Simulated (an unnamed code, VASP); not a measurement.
# Te2Mo in two plane-wave programs, part 3 of 3

Aim: how closely do two programs agree when they are given the same cell, functional and k mesh? The cell is taken from a series of runs on this material, whose earlier steps may have relaxed, scaled, displaced or heated it; both programs get it as it stands.

VASP 6.6.1 and the unnamed code.

So far: Set-up; the unnamed code: zone-centre phonons, PBEsol, pair 1; VASP: zone-centre phonons, PBEsol, pair 1; Comparison.

### Step 5. VASP: zone-centre phonons, PBEsol, pair 2

Level of this step: PBEsol, no spin polarisation; plane waves and PAW (Mo_sv, Te) (VASP).

Second derivatives magnify differences that forces hide, and they need a tight electronic threshold.

Input file INCAR:

```
SYSTEM = Te2Mo
PREC = Accurate
ENCUT = 500
EDIFF = 1E-08
NELM = 120
ISMEAR = 0
SIGMA = 0.01
LREAL = .FALSE.
ALGO = Normal
GGA = PS
NBANDS = 19
LASPH = .TRUE.
LORBIT = 11
LWAVE = .FALSE.
LCHARG = .FALSE.
ISIF = 2
LDIPOL = .TRUE.
IDIPOL = 3
DIPOL = 0.5 0.5 0.323
LVHAR = .TRUE.
IBRION = 8
GGA_COMPAT = .FALSE.
EFERMI = MIDGAP
NELMDL = -8
KPAR = 2
```

Input file POSCAR:

```
Te2Mo
1.0
    3.6306151309      0.0000000000      0.0000000000
   -1.8153075654      3.0232739756      0.0000000000
    0.0000000000      0.0000000000     31.0000000000
Mo Te
1 2
Direct
    0.3311479477      0.6622958954      0.3225806452
    0.6677593595      0.3355187190      0.3798897398
    0.6677593595      0.3355187190      0.2652715506
```

Input file KPOINTS:

```
Automatic mesh
0
Gamma
9 9 1
0 0 0
```

Potentials, in the order of the species: Mo_sv and Te (PBE family, release 64).

Command:

```
> mpirun -np 2 vasp_std
```

Numbers of over 12 decimals in the logs are rounded to 6 here.

Output:

```text
[banner, memory and clock lines left out]
running    2 mpi-ranks, on    1 nodes
[...]
[... a notice as in an earlier step ...]

 LDA part: xc-table for (Slater+PW92), standard interpolation
 POSCAR, INCAR and KPOINTS ok, starting setup
[...]
entering main loop
       N       E                     dE             d eps       ncg     rms          rms(c)
DAV:   1     0.126693887681E+03    0.12669E+03   -0.11877E+04  1350   0.958E+02
DAV:   2    -0.939293531642E+01   -0.13609E+03   -0.13328E+03  1354   0.188E+02
DAV:   3    -0.201297508854E+02   -0.10737E+02   -0.10660E+02  1350   0.464E+01
DAV:   4    -0.203434402940E+02   -0.21369E+00   -0.21303E+00  1379   0.677E+00
[...]
DAV:  29    -0.195717869915E+02   -0.17832E-07    0.30077E-09   667   0.386E-05    0.594E-05
DAV:  30    -0.195717870056E+02   -0.14061E-07    0.29966E-09   646   0.317E-05    0.141E-05
DAV:  31    -0.195717870077E+02   -0.20532E-08    0.30790E-09   610   0.145E-05
   1 F= -.19571787E+02 E0= -.19571787E+02  d E =0.000000E+00
[...]
RMM:  11    -0.373052090920E-01    0.25693E-07   -0.78895E-09  1723   0.321E-05    0.855E-06
RMM:  12    -0.373051931376E-01    0.15954E-07    0.37301E-09  1627   0.266E-05    0.317E-06
RMM:  13    -0.373051898677E-01    0.32699E-08    0.23570E-10  1673   0.198E-05    0.132E-06
 first order change of Fermi-energy   0.19565E-01
 force on displaced ion       2 direction 2 :  -0.000  -6.853  -0.406
 Linear response progress:
  Degree of freedom:   6/  6
       N       E                     dE             d eps       ncg     rms          rms(c)
RMM:   1    -0.114488610298E+00   -0.11449E+00   -0.25068E-02  2462   0.160E+00
RMM:   2    -0.839552286926E-01    0.30533E-01   -0.13133E-02  1637   0.542E-01    0.321E-01
RMM:   3    -0.791572488142E-01    0.47980E-02   -0.19461E-02  1611   0.420E-01    0.217E-01
RMM:   4    -0.777435446517E-01    0.14137E-02   -0.10763E-03  1480   0.153E-01    0.108E-01
[...]
RMM:  19    -0.781157634695E-01    0.24211E-06   -0.77557E-09  1777   0.410E-05    0.107E-05
RMM:  20    -0.781156335944E-01    0.12988E-06   -0.59399E-08  1675   0.305E-05    0.322E-06
RMM:  21    -0.781156287920E-01    0.48024E-08   -0.34239E-08  1560   0.215E-05    0.368E-06
 first order change of Fermi-energy   0.12803E+01
 force on displaced ion       2 direction 3 :  -0.000  -0.401  -7.061
 Linear response finished
```

Parts of OUTCAR (step 5):

```text
  Total       -2.0487365     -0.5340989      0.1016165     -0.0000000      0.0000000      0.0000000
  in kB       -9.6466667     -2.5148543      0.4784708     -0.0000000      0.0000000      0.0000000
  external PRESSURE =      -3.8943501 kB  Pullay stress =       0.0000000 kB

 POSITION                                       TOTAL-FORCE (eV/Angst)
 -----------------------------------------------------------------------------------
      0.00000      2.00230     10.00000        -0.000000     -0.001583      0.000000
      1.81531      1.01437     11.77658         0.000000      0.000791      0.031000
      1.81531      1.01437      8.22342         0.000000      0.000791     -0.031000
 -----------------------------------------------------------------------------------
    total drift:                                0.000000     -0.000499      0.000005

[... 2 further parts left out ...]
```

### Step 6. The unnamed code: zone-centre phonons, PBEsol, pair 2

The same cell, functional and mesh now go to the unnamed code, which takes its cutoff from its data sets.

The cell is taken from a series of runs on this material, whose earlier steps may have relaxed, scaled, displaced or heated it; both programs get it as it stands.

Input file input.yaml:

```yaml
crystal:
  lattice:
    - [3.6306151309, 0.0, 0.0]
    - [-1.8153075654, 3.0232739756, 0.0]
    - [0.0, 0.0, 31.0]
  atoms:
    - { symbol: Mo, position: [0.3311479477, 0.6622958954, 0.3225806452] }
    - { symbol: Te, position: [0.6677593595, 0.335518719, 0.3798897398] }
    - { symbol: Te, position: [0.6677593595, 0.335518719, 0.2652715506] }
  periodic: [true, true, false]
kpoints:
  mp_grid: { grid: [9, 9, 1] }
hamiltonian:
  xc: pbesol
  pseudopotentials: { kind: paw, paw: { folder: soft_1 }, xc_functional: pbe }
scf:
  occupations: { method: fixed }
output:
  eigenvalues: true
phonons:
  method: dfpt
```

Command:

```
> dft run input.yaml --threads 4 --pin off --max-ram 16384MiB --backend cpu --events-out ev --progress --plain --runs-dir out
```

Output:

```text
[...]
Crystal: 3 atoms, lattice volume = 340.267 Å³
Basis set: ecut = 420 eV, 6575 PW (Γ), exchange–correlation on 60×60×432 points (8 copies of the dense FFT grid, shifted against one another)
Bands: 28, of which v1, the nominal top of the filled ones, is band 23 counted from 1 (22 counted from 0)
Symmetry: 4 space group operations
[...]
k-point 24: bands = [... 19 lower, -7.7362, -7.3114, -6.1560, -5.3298, -3.5496, -3.5232, -2.7754, -1.4513, ... 1 higher]
  ° read free of the cell's end (the report's vacuum.weakly_bound_levels)
[...]
ASR residual: 2.028e-4 → 0.000e0 eV/Å²; symmetrization residual: 5.872e-5 eV/Å²
[...]
ASR residual per site (eV/Å²): 2.03e-4 4.67e-5 4.00e-5
  Γ frequencies (cm⁻¹): 0.00 0.00 0.00 116.67 117.34 172.64 232.54 237.38 291.88
[...]
[key lines of the parts left out:]
SCF converged after 11 iterations
Free energy (F): -18701.442625 eV
Fermi energy:    -5.006946 eV
```

The job ended after 80 s (4 threads of Arm Neoverse V1, shared host; peak memory 1.3 GiB).

### Step 7. Side by side

What differs besides the data sets and the points named for the pairs above, as far as they apply: the data sets hold 46 valence electrons in the unnamed code (on its PAW soft_1 files) and 26 in VASP. Total energies have different zeros and are not compared.

Both answers:

```
                              quantity  unnamed   VASP  difference
frequency 1 of the sorted lists (cm⁻¹)     0.0  -108.2      +108.2
```

That frequency is where the two lists differ most. Here are all the zone-centre modes by rising frequency (cm⁻¹; imaginary ones negative). Three are rigid translations and should lie at zero:

| program | modes |
| --- | --- |
| unnamed code | 0.0, 0.0, 0.0, 116.7, 117.3, 172.6, 232.5, 237.4, 291.9 |
| VASP | -108.2, -0.1, 0.0, 116.8, 117.5, 173.3, 232.6, 237.4, 383.1 |

Not compared: the zone-centre modes one by one (VASP has an acoustic mode far from zero). Where the cell holds vacuum, a pressure given here is an average over it and none of the material.

### Step 8. VASP: zone-centre phonons, PBEsol, pair 3

Second derivatives magnify differences that forces hide, and they need a tight electronic threshold.

INCAR is that of step 5.

Input file POSCAR:

```
Te2Mo
1.0
    3.4909760873      0.0000000000      0.0000000000
   -1.7454880436      3.1442049348      0.0000000000
    0.0000000000      0.0000000000     31.0000000000
Mo Te
1 2
Direct
    0.3352921442      0.6705842886      0.3225806452
    0.6656872611      0.3313745224      0.3798921805
    0.6656872611      0.3313745224      0.2652691099
```

KPOINTS is that of step 5.

Command:

```
> mpirun -np 2 vasp_std
```

Output:

```text
[... set-up lines as in an earlier step ...]
 entering main loop
       N       E                     dE             d eps       ncg     rms          rms(c)
DAV:   1     0.128642441456E+03    0.12864E+03   -0.11766E+04  1350   0.954E+02
DAV:   2    -0.900325913989E+01   -0.13765E+03   -0.13493E+03  1345   0.188E+02
DAV:   3    -0.201111429821E+02   -0.11108E+02   -0.11033E+02  1350   0.469E+01
DAV:   4    -0.203419547572E+02   -0.23081E+00   -0.23029E+00  1326   0.703E+00
[...]
DAV:  29    -0.195705867061E+02   -0.20269E-07    0.30662E-09   661   0.398E-05    0.597E-05
DAV:  30    -0.195705867202E+02   -0.14085E-07    0.30645E-09   638   0.322E-05    0.142E-05
DAV:  31    -0.195705867227E+02   -0.24888E-08    0.31330E-09   598   0.155E-05
   1 F= -.19570587E+02 E0= -.19570587E+02  d E =0.000000E+00
 Linear response reoptimize wavefunctions to high precision
DAV:   1    -0.195705867240E+02   -0.13329E-08    0.31493E-09   618   0.948E-06
DAV:   2    -0.195705867240E+02   -0.32742E-10    0.31398E-09   625   0.365E-06
[...]
RMM:  11    -0.383950706232E-01    0.38548E-07   -0.60520E-08  1733   0.523E-05    0.109E-05
RMM:  12    -0.383950546817E-01    0.15942E-07    0.21878E-08  1634   0.458E-05    0.414E-06
RMM:  13    -0.383950493113E-01    0.53703E-08   -0.34082E-08  1702   0.385E-05    0.230E-06
 first order change of Fermi-energy  -0.22079E-01
 force on displaced ion       2 direction 2 :  -0.000  -6.670   0.396
 Linear response progress:
  Degree of freedom:   6/  6
       N       E                     dE             d eps       ncg     rms          rms(c)
RMM:   1    -0.114676029666E+00   -0.11468E+00   -0.26879E-02  2459   0.160E+00
RMM:   2    -0.839501340101E-01    0.30726E-01   -0.13067E-02  1631   0.543E-01    0.321E-01
RMM:   3    -0.791556902609E-01    0.47944E-02   -0.19500E-02  1609   0.421E-01    0.217E-01
RMM:   4    -0.777460050904E-01    0.14097E-02   -0.10777E-03  1478   0.153E-01    0.108E-01
[...]
RMM:  19    -0.781185172429E-01    0.24499E-06   -0.27789E-07  1777   0.748E-05    0.121E-05
RMM:  20    -0.781183885829E-01    0.12866E-06   -0.10034E-07  1679   0.650E-05    0.320E-06
RMM:  21    -0.781183876995E-01    0.88340E-09    0.92978E-08  1552   0.555E-05    0.420E-06
 first order change of Fermi-energy   0.12804E+01
 force on displaced ion       2 direction 3 :   0.000   0.396  -7.061
 Linear response finished
```

Parts of OUTCAR (step 8):

```text
  Total       -0.4378165     -2.1398607      0.1014746     -0.0000000      0.0000000      0.0000000
  in kB       -2.0614997    -10.0757335      0.4778028     -0.0000000      0.0000000      0.0000000
  external PRESSURE =      -3.8864768 kB  Pullay stress =       0.0000000 kB

 POSITION                                       TOTAL-FORCE (eV/Angst)
 -----------------------------------------------------------------------------------
     -0.00000      2.10845     10.00000         0.000000      0.001637      0.000000
      1.74549      1.04191     11.77666        -0.000000     -0.000818      0.030894
      1.74549      1.04191      8.22334        -0.000000     -0.000818     -0.030894
 -----------------------------------------------------------------------------------
    total drift:                                0.000001     -0.000056      0.000006

[... 1 part as in an earlier step ...]

[... 1 further part left out ...]
```

### Step 9. The unnamed code: zone-centre phonons, PBEsol, pair 3

The same cell, functional and mesh now go to the unnamed code, which takes its cutoff from its data sets.

The cell is taken from a series of runs on this material, whose earlier steps may have relaxed, scaled, displaced or heated it; both programs get it as it stands.

input.yaml, the sections that differ from step 6:

```yaml
crystal:
  lattice:
    - [3.4909760873, 0.0, 0.0]
    - [-1.7454880436, 3.1442049348, 0.0]
    - [0.0, 0.0, 31.0]
  atoms:
    - { symbol: Mo, position: [0.3352921442, 0.6705842886, 0.3225806452] }
    - { symbol: Te, position: [0.6656872611, 0.3313745224, 0.3798921805] }
    - { symbol: Te, position: [0.6656872611, 0.3313745224, 0.2652691099] }
  periodic: [true, true, false]
# kpoints, hamiltonian, scf, output, phonons: as in step 6
```

Command:

```
> dft run input.yaml --threads 4 --pin off --max-ram 16384MiB --backend cpu --events-out ev --progress --plain --runs-dir out
```

Output:

```text
[...]
Crystal: 3 atoms, lattice volume = 340.267 Å³
Basis set: ecut = 420 eV, 6565 PW (Γ), exchange–correlation on 60×60×432 points (8 copies of the dense FFT grid, shifted against one another)
Bands: 28, of which v1, the nominal top of the filled ones, is band 23 counted from 1 (22 counted from 0)
Symmetry: 4 space group operations
[...]
k-point 24: bands = [... 19 lower, -7.7788, -7.1193, -6.0493, -5.5298, -3.5987, -3.1548, -2.9083, -1.3137, ... 1 higher]
  ° read free of the cell's end (the report's vacuum.weakly_bound_levels)
[...]
ASR residual: 1.622e-4 → 0.000e0 eV/Å²; symmetrization residual: 5.826e-5 eV/Å²
[...]
ASR residual per site (eV/Å²): 1.62e-4 1.18e-4 1.19e-4
  Γ frequencies (cm⁻¹): 0.00 0.00 0.00 116.40 117.57 172.62 232.88 237.05 291.83
[...]
[key lines of the parts left out:]
SCF converged after 11 iterations
Free energy (F): -18701.441418 eV
Fermi energy:    -5.006643 eV
```

It took 78 s on 4 threads of Arm Neoverse V1, shared host; peak memory 1.3 GiB.

### Step 10. Differences

What differs besides the data sets and the points named for the pairs above, as far as they apply: the data sets hold 46 valence electrons in the unnamed code (on its PAW soft_1 files) and 26 in VASP. Total energies have different zeros and are not compared.

Compared:

```csv
quantity,unnamed code,VASP,difference
frequency 1 of the sorted lists (cm⁻¹),0.0,-108.2,+108.2
```

That frequency is where the two lists differ most. Here are all the zone-centre modes by rising frequency (cm⁻¹; imaginary ones negative). Three are rigid translations and should lie at zero:

| program | modes |
| --- | --- |
| unnamed code | 0.0, 0.0, 0.0, 116.4, 117.6, 172.6, 232.9, 237.1, 291.8 |
| VASP | -108.2, 0.0, 0.0, 116.6, 117.6, 173.3, 232.9, 237.1, 383.1 |

Not compared: the zone-centre modes one by one (VASP has an acoustic mode far from zero). Where the cell holds vacuum, a pressure given here is an average over it and none of the material.

### Step 11. Results

```json
{"difference in frequency 1 of the sorted lists (zone-centre phonons, PBEsol, pair 1)": "108 cm⁻¹", "difference in frequency 1 of the sorted lists (zone-centre phonons, PBEsol, pair 2)": "108 cm⁻¹", "difference in frequency 1 of the sorted lists (zone-centre phonons, PBEsol, pair 3)": "108 cm⁻¹"}
```

**Reading.** The difference in frequency 1 of the sorted lists is 108 cm⁻¹ (zone-centre phonons, PBEsol, pair 1). The data sets hold unlike numbers of valence electrons (46 in the unnamed code and 26 in VASP), so part of the differences may come from the potentials. What causes the difference of the zone-centre phonons, PBEsol, pair 1 pair stays open here. What causes the difference of the zone-centre phonons, PBEsol, pair 2 pair stays open here. What causes the difference of the zone-centre phonons, PBEsol, pair 3 pair stays open here. Such differences can come from data sets, numerical settings and the points named under the comparisons, not from the functional's error against experiment.

### Going back: the dipole correction in a response run

Step 3, named below, is in an earlier part.

The input of VASP's phonon run in step 8 combines linear response (IBRION = 8) with the dipole correction (LDIPOL). VASP doesn't warn of that, but in this version the combination can spoil the modes that move atoms along the normal. The modes show it: a free slab can be moved in any direction at no cost, so three of them must be zero, yet only two lie within 10 cm⁻¹ of zero.

The rerun leaves the dipole correction out. Changes to INCAR:

```diff
-LDIPOL = .TRUE.
-IDIPOL = 3
-DIPOL = 0.5 0.5 0.323
-LVHAR = .TRUE.
```

VASP rounds the bands to 24 for these ranks. Before and after:

| run | LDIPOL |
| --- | --- |
| first run | on |
| rerun | off |
| finite displacements | on |

The modes in cm⁻¹, with imaginary ones negative and each column sorted, so that a row need not be the same vibration throughout:

| no. | first run | rerun | finite displacements | unnamed code, unchanged |
| --- | --- | --- | --- | --- |
| 1 | -108.2 | 0.0 | 0.0 | 0.0 |
| 2 | 0.0 | 0.0 | 0.0 | 0.0 |
| 3 | 0.0 | 0.0 | 0.0 | 0.0 |
| 4 | 116.6 | 116.5 | 116.5 | 116.4 |
| 5 | 117.6 | 117.6 | 117.6 | 117.6 |
| 6 | 173.3 | 173.4 | 173.3 | 172.6 |
| 7 | 232.9 | 232.9 | 232.9 | 232.9 |
| 8 | 237.1 | 237.1 | 237.1 | 237.1 |
| 9 | 383.1 | 292.7 | 292.8 | 291.8 |

Finite displacements (IBRION = 6) are an independent check, and do work with the dipole correction. Row by row, the rerun and that check differ by at most 0.2 cm⁻¹. The first run was on 2 MPI ranks of AMD EPYC 7R43 (Zen 3), shared host. The new runs used another build of VASP 6.6.1, on 16 MPI ranks of AMD EPYC (Zen 3) in a virtual machine, shared host.

Other runs of this study shared this setting, and were rerun too (modes are numbered from the lowest):

| run | quantity | first | rerun |
| --- | --- | --- | --- |
| PBEsol phonon run, first cell vector 3.561 Å (step 3) | mode 1 (cm⁻¹) | -108.1 | -0.1 |
|  | mode 9 (cm⁻¹) | 383.4 | 293.0 |
| PBEsol phonon run, first cell vector 3.631 Å (step 5) | mode 1 (cm⁻¹) | -108.2 | -0.1 |
|  | mode 9 (cm⁻¹) | 383.1 | 292.7 |

Row by row, the first run and the rerun differ most at no. 1 (-108.2 against 0.0 cm⁻¹) and no. 9 (383.1 against 292.7 cm⁻¹). Row by row, the rerun and the unnamed code differ by at most 0.9 cm⁻¹. These values supersede the first ones. Other numbers and conclusions above still rest on the first settings, and may be off too.

[Lines on the potential files, build, host, timing and source positions are cut from VASP's logs without a mark.]

[Logs are printed without paths, hosts, clocks, repeated set-up lines and the standing remarks that a program may print on its own settings, such as how far it seeks lower states.]

[Hosts, paths, dates, database ids (printed as entryN), source tags and the programs' standing remarks are cut or masked in the printed files.]

[VASP runs that did not converge can be left out without a line of their own.]
